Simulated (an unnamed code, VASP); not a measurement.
# Te: VASP beside the unnamed code

```xyz
4
Lattice="5.0055 0.0000 0.0000 0.0000 8.2983 0.0000 0.0000 0.0000 3.7323" Properties=species:S:1:pos:R:3 pbc="T T T"
Te    0.1026    2.0746    2.3692
Te    4.9029    6.2237    1.3630
Te    2.4001    6.2237    0.5031
Te    2.6054    2.0746    3.2292
```

Alike in both runs: task relaxation of cell and atoms; functional PBE; k mesh 4 × 2 × 6; occupations gaussian, width 0.1 eV; no spin polarisation.

|  | VASP | unnamed code |
| --- | --- | --- |
| version | VASP 6.6.1 | unnamed code |
| potentials or method | VASP PAW PBE potentials, release 64 (Te), cutoff 600 eV | scalar-relativistic, plane waves, PAW |
| valence electrons in the cell | 24 | 64 |

|  | VASP | unnamed code | unnamed code less VASP |
| --- | --- | --- | --- |
| gap on the k mesh at the Fermi level, each at its own relaxed structure (eV) | none | none | - |
| relaxed volume (Å³/atom) | 31.81 | 32.48 | +0.667 |
| relaxed cell length with the largest relative difference (Å) | 3.203 | 4.293 | +1.0899 |

A gap of «none» marks a metal or a gap that the smearing closes. One of these differences is far larger than is usual between the two programs; its cause wasn't traced. VASP's potentials hold 24 valence electrons a cell and the unnamed code's 64, so a difference there can come from the potentials and not from the codes.

The k mesh is coarse, so the values compare programs but aren't converged. Neither program's run includes spin-orbit coupling. Noted on VASP's run: the volume moved by over 15 %; too few bands were computed for a metal, which may touch its energy and stress.

Refining the calculation:

There is a warning in the output of the VASP run above:

```
Your highest band is occupied at some k-points! Unless you are
performing a calculation for an insulator or semiconductor, without
unoccupied bands, you have included TOO FEW BANDS!! Please increase
the parameter NBANDS in file INCAR to ensure that the highest band
is unoccupied at all k-points. It is always recommended to include
a few unoccupied bands to accelerate the convergence of
molecular-dynamics runs (even for insulators or semiconductors),
since the presence of unoccupied bands improves wavefunction
prediction and helps to suppress 'band-crossings'.
```

With 16 bands the highest one wasn't always empty. A run without an empty band can't tell whether further states should be occupied, and if they should, its results are off.

So the calculation was run again with this line in the INCAR, and nothing else changed:

```
NBANDS = 23
```

The warning no longer appears.

|  | first run | second run |
| --- | --- | --- |
| energy per atom, σ → 0 (eV) | -2.9819 | -2.9421 |
| relaxed volume per atom (Å³) | 31.81 | 31.82 |
| relaxed length of the third cell vector (Å) | 3.203 | 3.157 |

With the change the energy per atom rises by 0.0398 eV. The second run ends at a higher free energy than the first, so it may have settled in another state. The second run ends far from its input cell, whose plane waves it kept, so it should be relaxed again from there. The other settings and the input cell are as before, and weren't tested.

Both runs used VASP 6.6.1, the later one in a build with local bug fixes that don't change this comparison.
